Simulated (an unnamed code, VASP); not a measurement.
# Pt2SeS in two plane-wave programs, part 3 of 3

Aim: how closely do two programs agree when they are given the same cell, functional and k mesh? The cell is generated by rule, not measured, and may not be a known phase. The cell is taken from a series of runs on this material, whose earlier steps may have relaxed, scaled, displaced or heated it; both programs get it as it stands.

VASP 6.6.1 and the unnamed code.

So far: Starting point; VASP: zone-centre phonons, LDA.

The structure was built from a prototype and need not be the compound's stable phase.

## (3) the unnamed code: zone-centre phonons, LDA

Level of this step: the unnamed code beside VASP: Kohn-Sham DFT, plane waves, LDA (unnamed code).

The unnamed code runs on its default PAW (the set named soft_2) files.

The same cell, functional (in two slightly different forms) and mesh now go to the unnamed code, which takes its cutoff from its data sets.

Contents of input.yaml:

```yaml
crystal:
  lattice:
    - [3.5269980576, 0.0, 0.0]
    - [0.0, 3.5269980576, 0.0]
    - [0.0, 0.0, 6.2145894298]
  atoms:
    - { symbol: Pt, position: [0.0, 0.5, 0.0109358476] }
    - { symbol: Pt, position: [0.5, 0.0, 0.4890641524] }
    - { symbol: S, position: [0.0, 0.0, 0.25] }
    - { symbol: Se, position: [0.0, 0.0, 0.75] }
kpoints:
  mp_grid: { grid: [8, 8, 6] }
hamiltonian:
  xc: lda
scf:
  occupations: { method: fixed }
output:
  eigenvalues: true
phonons:
  method: dfpt
  dielectric: true
  rigid_motions: translations
```

Launch:

```bash
$ dft run input.yaml --threads 8 --pin off --max-ram 14336MiB --backend cpu --events-out ev --progress --plain --runs-dir out
```

Numbers of over 12 decimals in the logs are rounded to 6 here.

The log of the run:

```text
Engine: dft, aarch64-unknown-linux-gnu
Pseudopotentials: kind: paw
Pseudopotential: Pt, paw, valence charge 18, recommended cutoff 420 eV (normal), Pt.paw
Pseudopotential: S, paw, valence charge 6, recommended cutoff 420 eV (normal), S.paw
Pseudopotential: Se, paw, valence charge 16, recommended cutoff 420 eV (normal), Se.paw
Functional definition: SPW92
  exchange = slater_x
  correlation = pw_c
Crystal: 4 atoms, lattice volume = 77.308 Å³
Basis set: ecut = 420 eV, 1513 PW (Γ), exchange–correlation on 48×48×96 points (8 copies of the dense FFT grid, shifted against one another)
Bands: 35, of which v1, the nominal top of the filled ones, is band 29 counted from 1 (28 counted from 0)
Symmetry: 8 space group operations
k-points: 196 of 384 (irreducible under 1 space group operation, time reversal used)
Non-local potential: Pt, projectors of the file, l = 0: 3, l = 1: 2, l = 2: 2, l = 3: 1
Non-local potential: S, projectors of the file, l = 0: 2, l = 1: 2, l = 2: 2
Non-local potential: Se, projectors of the file, l = 0: 2, l = 1: 2, l = 2: 3, l = 3: 1
PAW form: soft (Blöchl's): semilocal exchange-correlation on the pseudo side does not see the compensation charge
PAW frozen core: Pt, regenerated for the run's functional, and the local potential with it (the file was generated under x = pbe(κ = 0.804, μ = 0.219515), c = pbe(β = 0.066725))
PAW frozen core: S, regenerated for the run's functional, and the local potential with it (the file was generated under x = pbe(κ = 0.804, μ = 0.219515), c = pbe(β = 0.066725))
PAW frozen core: Se, regenerated for the run's functional, and the local potential with it (the file was generated under x = pbe(κ = 0.804, μ = 0.219515), c = pbe(β = 0.066725))
PAW one-centre angular grid: Pt, 590 points (default); XC on 64 Gauss nodes
PAW one-centre angular grid: S, 110 points (default); XC on 64 Gauss nodes
PAW one-centre angular grid: Se, 590 points (default); XC on 64 Gauss nodes
Initial density: superposition of atomic densities (neutral atoms: chi_scale 0, normalization atom), corrected by the library's trained network
Initial wavefunctions: pseudopotential atomic-orbital guess
Functional: x = slater, c = lda
SCF iter   1: F=—  HF=-30744.150960 eV  |F-HF|=—  |Δ(HF+E_count)|=         —  Δρ=7.42e-3  dr2=4.72e-2  ethr=1.77e-3  ⟨swp⟩=5.0  Hψ=23783  notcnv=0  defer=762
preconditioner: auto → Resta (q_TF=auto, 2.601 Å⁻¹)  ε∞=7.6  [insulator: Δε(μ)=0.274 eV  Ē_g=9.333 eV  n_scr=20 (ndim 8)  ℏωp=23.9 eV  f_vac=0.031  ε∞_Penn≈7.6]
SCF iter   2: F=—  HF=-30744.142402 eV  |F-HF|=—  |Δ(HF+E_count)|=   8.56e-3  Δρ=3.49e-3  dr2=7.33e-3  ethr=8.13e-5  ⟨swp⟩=2.1  Hψ=9075  notcnv=0  defer=782
SCF iter   3: F=—  HF=-30744.140803 eV  |F-HF|=—  |Δ(HF+E_count)|=   1.60e-3  Δρ=1.08e-3  dr2=9.19e-4  ethr=1.26e-5  ⟨swp⟩=2.8  Hψ=10643  notcnv=0  defer=783
SCF iter   4: F=—  HF=-30744.140622 eV  |F-HF|=—  |Δ(HF+E_count)|=   1.81e-4  Δρ=3.16e-4  dr2=1.38e-4  ethr=1.58e-6  ⟨swp⟩=2.4  Hψ=10522  notcnv=0  defer=714
SCF iter   5: F=—  HF=-30744.140598 eV  |F-HF|=—  |Δ(HF+E_count)|=   2.42e-5  Δρ=1.21e-4  dr2=1.29e-5  ethr=2.38e-7  ⟨swp⟩=2.0  Hψ=10674  notcnv=0  defer=302
SCF iter   6: F=—  HF=-30744.140595 eV  |F-HF|=—  |Δ(HF+E_count)|=   3.33e-6  Δρ=3.83e-5  dr2=1.43e-6  ethr=2.22e-8  ⟨swp⟩=2.0  Hψ=10674  notcnv=0  defer=302
SCF iter   7: F=—  HF=-30744.140585 eV  |F-HF|=—  |Δ(HF+E_count)|=   9.46e-6  Δρ=1.27e-5  dr2=9.11e-8  ethr=2.46e-9  ⟨swp⟩=2.0  Hψ=10670  notcnv=0  defer=302
SCF iter   8: F=—  HF=-30744.140585 eV  |F-HF|=—  |Δ(HF+E_count)|=   6.24e-9  Δρ=2.37e-6  dr2=5.35e-9  ethr=1.57e-10  ⟨swp⟩=2.3  Hψ=10666  notcnv=0  defer=302
SCF iter   9: F=—  HF=-30744.140585 eV  |F-HF|=—  |Δ(HF+E_count)|=  5.71e-10  Δρ=5.89e-7  dr2=4.45e-10  ethr=9.23e-12  ⟨swp⟩=2.0  Hψ=8039  notcnv=0  defer=302
SCF iter  10: F=-30744.140585 eV  HF=-30744.140585 eV  |F-HF|=1.09e-11  |Δ(HF+E_count)|=  1.82e-11  Δρ=1.59e-7  dr2=2.77e-11  ethr=1.00e-12  ⟨swp⟩=11.2  Hψ=38105  notcnv=0
SCF 1 converged in 10 iterations: F = -30744.140585 eV  dr2 = 2.77e-11
  greatest PAW one-centre occupation: 1.000 electrons in one spin orbital (limit 2), on the Se atom at site 3 (counted from 0), in its partial waves of l = 2
NSCF: frozen V_eff on 53 k-points
DFPT response loops at Γ: preconditioner auto → Resta (q_TF=auto, 2.601 Å⁻¹)  ε∞=14.8 (no band partly filled); β = 1.00, the filter's whole step (`scf.mixing.beta` (0.50) is not read by the response loops at its default; to damp them type it under 1.00, their step now; it binds the ground state too); Broyden in place of MSR1
── the response to a field inside a basis, on 16×16×10 k-points: an SCF that follows is theirs, and a resumed run solves both again ──
Bands: 30, of which v1, the nominal top of the filled ones, is band 29 counted from 1 (28 counted from 0)
k-points: 180 of 2560 (time reversal used)
Initial density: handed on by an earlier stage of this run
Initial wavefunctions: pseudopotential atomic-orbital guess (no wavefunctions were taken with the density)
Eigensolver: Dense (180 Hₖ)
SCF iter   1: F=—  HF=-30744.117246 eV  |F-HF|=—  |Δ(HF+E_count)|=         —  Δρ=2.63e-4  dr2=1.36e-5  ethr=1.00e-1
preconditioner: auto → Resta (q_TF=auto, 2.601 Å⁻¹)  ε∞=15.3  [insulator: Δε(μ)=0.343 eV  Ē_g=6.309 eV  n_scr=20 (ndim 8)  ℏωp=23.9 eV  f_vac=0.023  ε∞_Penn≈15.3]
SCF iter   2: F=—  HF=-30744.117245 eV  |F-HF|=—  |Δ(HF+E_count)|=   1.18e-6  Δρ=1.38e-4  dr2=3.79e-6  ethr=2.35e-8
SCF iter   3: F=—  HF=-30744.117245 eV  |F-HF|=—  |Δ(HF+E_count)|=   3.13e-7  Δρ=3.17e-5  dr2=3.54e-7  ethr=6.54e-9
SCF iter   4: F=-30744.117245 eV  HF=-30744.117245 eV  |F-HF|=2.04e-8  |Δ(HF+E_count)|=   1.63e-8  Δρ=7.04e-6  dr2=5.17e-8  ethr=6.10e-10
SCF 1 converged in 4 iterations: F = -30744.117245 eV  dr2 = 5.17e-8
DFPT response loops at Γ: preconditioner auto → Resta (q_TF=auto, 2.601 Å⁻¹)  ε∞=13.2 (no band partly filled); β = 1.00, the filter's whole step (`scf.mixing.beta` (0.50) is not read by the response loops at its default; to damp them type it under 1.00, their step now; it binds the ground state too); Broyden in place of MSR1
WARN: field response: inside a basis, on 16×16×10 points, no mesh in reach settles it: take ε∞, Z* and everything formed from them with what they may err, as stated (eps_inf_uncertainty, zstar_uncertainty_e), and compare with field_mesh: kpoints on a denser kpoints.mp_grid
WARN: field response: ε∞ stands inside a basis, on 16×16×10 points; the force constants stand on the 8×8×6 k-mesh, whose period is 9.38 times the interband length at k = (-0.5000, -0.5000, 0.0000), direct gap 0.272 eV, under 14: take them and everything formed from them as unconverged, and compare with a denser kpoints.mp_grid
SCF converged after 10 iterations
Free energy (F): -30744.140585 eV
Harris-Foulkes:  -30744.140585 eV  (|F-HF|=1.09e-11)
Internal energy: -30744.140585 eV  (E = F + TS)
E sigma→0 (E₀):  -30744.140585 eV
Fermi energy:    12.557602 eV
--- Per-component energies (eV) ---
  E_band       = -925.725695
  E_kinetic    = 1510.054434
  E_local      = -7119.117943  (includes V_loc(G=0)·N_el)
  E_nonlocal   = -144.248167
  E_hartree    = 3003.972904
  E_xc         = -722.145935
  E_vxc        = -793.800021  (∫ρ·V_xc dr)
  E_paw        = -20753.743101  (= ΣΔE_a)
  E_vpaw       = -386.559401  (= ΣTr[D̂ρ^β])
  E_aug_tail   = -0.000275  (compensation charges beyond the density's cutoff)
  E_ewald      = -6522.210801
  E_core_change = 3.298299  (= ΣΔE_core)
  E_smearing   = -0.000000  (= −TS)
  E_closure    = -0.000000  (closes the sum)
  Σ components = -30744.140585   (vs F -30744.140585, Δ=0.00e0)
--- Band table (eV; the first three rows and the last of 196) ---
  k-point 0: bands = [... 25 lower, 10.5109, 10.5171, 10.7787, 11.6244, 16.0271, 16.2802, 16.2802, 17.7198, ... 2 higher]
  k-point 1: bands = [... 25 lower, 10.7630, 11.1269, 11.1269, 11.3388, 15.7935, 15.7935, 16.4905, 17.8710, ... 2 higher]
  k-point 2: bands = [... 25 lower, 10.7234, 10.8826, 11.9577, 11.9577, 14.8555, 14.8555, 17.4274, 18.2036, ... 2 higher]
  k-point 195: bands = [... 25 lower, 11.6108, 11.6108, 12.3659, 12.3659, 13.7923, 14.7973, 15.6173, 15.9014, ... 2 higher]
--- Phonons (Γ-DFPT): 7 representative perturbations + reference, on 196 of 384 k-points (Σ response iterations 22) ---
  k mesh reduced under 1 symmetry operation, with k and −k counted as one. Each operation leaves every solved perturbation unchanged. A smaller set is not considered because the run solves the response to a homogeneous field
  ASR residual: 8.208e-5 → 0.000e0 eV/Å²; symmetrization residual: 8.860e-6 eV/Å²
  ASR residual per site (eV/Å²): 8.21e-5 8.21e-5 3.26e-5 1.26e-5
  Γ frequencies (cm⁻¹): 0.00 0.00 0.00 99.72 99.72 166.65 233.48 233.48 292.33 370.48 370.48 442.72
  ε∞ (high-frequency dielectric tensor):
       13.781280     0.000000     0.000000
        0.000000    13.781280     0.000000
        0.000000     0.000000    21.674206
  ε⁰ (static dielectric tensor: ions relaxed, cell fixed):
       15.992610     0.000000     0.000000
        0.000000    15.992610    -0.000000
        0.000000    -0.000000    21.986263
  ε⁰ − ε∞ (ionic part):
        2.211330     0.000000     0.000000
        0.000000     2.211330    -0.000000
        0.000000    -0.000000     0.312057
  softest optical mode at Γ: 99.72 cm⁻¹; the repairs (sum rule, projections) moved no ω² at Γ by more than (1.09 cm⁻¹)²
  Born effective charges Z* (e; rows j = field, columns β = displacement):
    site 0:
        -2.28251    0.00000    0.00000
         0.00000    0.35415    0.00000
        -0.00000    0.00000   -1.04728
    site 1:
         0.35415    0.00000   -0.00000
         0.00000   -2.28251    0.00000
        -0.00000    0.00000   -1.04728
    site 2:
         0.77206    0.00000    0.00000
         0.00000    0.77206    0.00000
         0.00000    0.00000    1.25462
    site 3:
         1.15629    0.00000    0.00000
         0.00000    1.15629    0.00000
        -0.00000    0.00000    0.83994
  Z* charge neutrality: 3.731e-3 e pre-enforcement
  solved inside a basis spanned on kpoints, on 16×16×10 k-points, which do not settle them: ε∞ is read to err by 3.1e-1, Z* by 3.6e-2 e (field_mesh: kpoints solves on kpoints); Z* is corrected for what the basis lacks
  optical modes at Γ without the LO–TO term, one row a degenerate level:
      ω (cm⁻¹)  modes    IR ((D/Å)²/amu)
         99.72      2             1.4700
        166.65      1             0.0000
        233.48      2             0.1842
[...]
optical modes at Γ + LO–TO along q̂ = [1.0000, 0.0000, 0.0000]:
      ω (cm⁻¹)  modes    IR ((D/Å)²/amu)
[...]
optical modes at Γ + LO–TO along q̂ = [0.0000, 1.0000, 0.0000]:
      ω (cm⁻¹)  modes    IR ((D/Å)²/amu)
[...]
372.19      1             0.6406
        442.72      1             1.1200
  optical modes at Γ + LO–TO along q̂ = [0.0000, 0.0000, 1.0000]:
      ω (cm⁻¹)  modes    IR ((D/Å)²/amu)
         99.72      2             1.4700
        166.65      1             0.0000
        233.48      2             0.1842
        293.36      1             0.4661
        370.48      2             1.2468
        444.33      1             1.1322
```

It took 2.8 min on 8 threads of Arm Neoverse N1, shared host; peak memory 2.2 GiB.

Reading the cycles: dr2 is the Hartree energy of the density residual (eV), the measure of convergence; HF is the Harris–Foulkes estimate of the energy, which meets the free energy F at convergence.

## (4) Side by side

Known differences besides the potentials themselves: the two LDA forms differ slightly; fixed occupations in the unnamed code, narrow Gaussian smearing in VASP; VASP's response is taken on the typed mesh, the unnamed code refines its own for the field response alone; the data sets hold 58 valence electrons in the unnamed code (on its default PAW (the set named soft_2) files) and 32 in VASP; the cutoff is 420 eV in the unnamed code and 500 eV in VASP; VASP's log shows a relativistic correction to its local exchange, the unnamed code's none. Total energies have different zeros and are not compared.

Both answers:

| quantity | unnamed code | VASP | difference |
| --- | --- | --- | --- |
| ε∞ xx | 13.78 | 14.69 | -6.21 % |
| ε∞ yy | 13.78 | 14.69 | -6.21 % |
| ε∞ zz | 21.67 | 23.61 | -8.22 % |
| Born charge of Pt1 (mean of the diagonal) (e) | -0.99 | -0.94 | -0.05 |
| Born charge of S3 (mean of the diagonal) (e) | 0.93 | 0.85 | +0.09 |
| Born charge of Se4 (mean of the diagonal) (e) | 1.05 | 1.03 | +0.02 |
| optical mode 1 to 2 (cm⁻¹) | 99.7 | 98.8 | +0.95 % |
| optical mode 3 (cm⁻¹) | 166.7 | 167.6 | -0.57 % |
| optical mode 4 to 5 (cm⁻¹) | 233.5 | 234.3 | -0.35 % |
| optical mode 6 (cm⁻¹) | 292.3 | 294.2 | -0.64 % |
| optical mode 7 to 8 (cm⁻¹) | 370.5 | 371.0 | -0.14 % |
| optical mode 9 (cm⁻¹) | 442.7 | 442.8 | -0.01 % |

Modes are paired by rising frequency, not by their patterns, so a pair may set unlike modes beside each other; they are those without the splitting of longitudinal modes.

## (5) What came out

- difference in ε∞ zz (zone-centre phonons, LDA): -8.2 %

**Reading.** The difference in ε∞ zz is -8.2 % (zone-centre phonons, LDA), beyond the 5 % picked in this series as the mark of a large difference. The data sets hold unlike numbers of valence electrons (58 in the unnamed code and 32 in VASP), so part of the differences comes from the potentials. What causes the difference of the zone-centre phonons, LDA pair stays open here. How closely two codes agree says nothing of how well the functional describes the real material.

## Rerun: too coarse a k mesh for the dielectric tensor

The run discussed here is from an earlier part, so its input isn't shown above.

The dielectric tensor of VASP's phonon run of Pt2SeS at LDA comes from a 8×8×6 mesh. It converges far more slowly with the k mesh than the energy does, because the transitions with the least energy weigh most and often lie in a small part of the zone. VASP doesn't warn of that, so only denser meshes can show it.

The rerun has a denser mesh (without the modes, to save time). Changes to INCAR:

```diff
-IBRION = 8
-KPAR = 2
+KPAR = 1
```

KPOINTS:

```
Automatic mesh
0
Gamma
16 16 12
0 0 0
```

VASP rounds the bands to 32 for these ranks. The runs of the test:

| run | k mesh | ε∞ xx | ε∞ zz |
| --- | --- | --- | --- |
| first run | 8×8×6 | 14.694 | 23.615 |
| the same again | 8×8×6 | 14.694 | 23.615 |
| test | 12×12×9 | 14.124 | 22.075 |
| rerun | 16×16×12 | 14.001 | 22.259 |

The last step of the series changes these results by at most 0.184 in ε∞, which is about how well the rerun is converged in this setting. The first run was on 2 MPI ranks of Intel Xeon Platinum 8375C at 2.90GHz (Ice Lake), shared host. The new runs used another build of VASP 6.6.1, on 16 MPI ranks of AMD EPYC (Zen 3) in a virtual machine, shared host.

ε∞ xx goes from 14.694 to 14.001 (-4.7 %) and ε∞ zz goes from 23.615 to 22.259 (-5.7 %). These values supersede the first ones. Other numbers and conclusions above still rest on the first settings, and may be off too.

Beside the unnamed code, whose run is unchanged and keeps its own mesh (differences are the unnamed code less VASP):

| quantity | unnamed code | VASP, first | VASP, rerun | difference, first | difference, rerun |
| --- | --- | --- | --- | --- | --- |
| ε∞ xx | 13.781 | 14.694 | 14.001 | -0.913 | -0.220 |
| ε∞ zz | 21.674 | 23.615 | 22.259 | -1.940 | -0.585 |
| mean Born charge of the first Pt (e) | -0.992 | -0.937 | -0.981 | -0.055 | -0.010 |
| mean Born charge of the first S (e) | 0.933 | 0.846 | 0.892 | +0.087 | +0.041 |
| mean Born charge of the first Se (e) | 1.051 | 1.028 | 1.071 | +0.023 | -0.020 |

The rerun lies closer to the unnamed code in every row, so VASP's set-up was at least part of the first difference there.

[Lines on the potential files, build, host, timing and source positions are cut from VASP's logs without a mark.]

[Logs are printed without paths, hosts, clocks, repeated set-up lines and the standing remarks that a program may print on its own settings, such as how far it seeks lower states.]

[Hosts, paths, dates, database ids (printed as entryN), source tags and the programs' standing remarks are cut or masked in the printed files.]
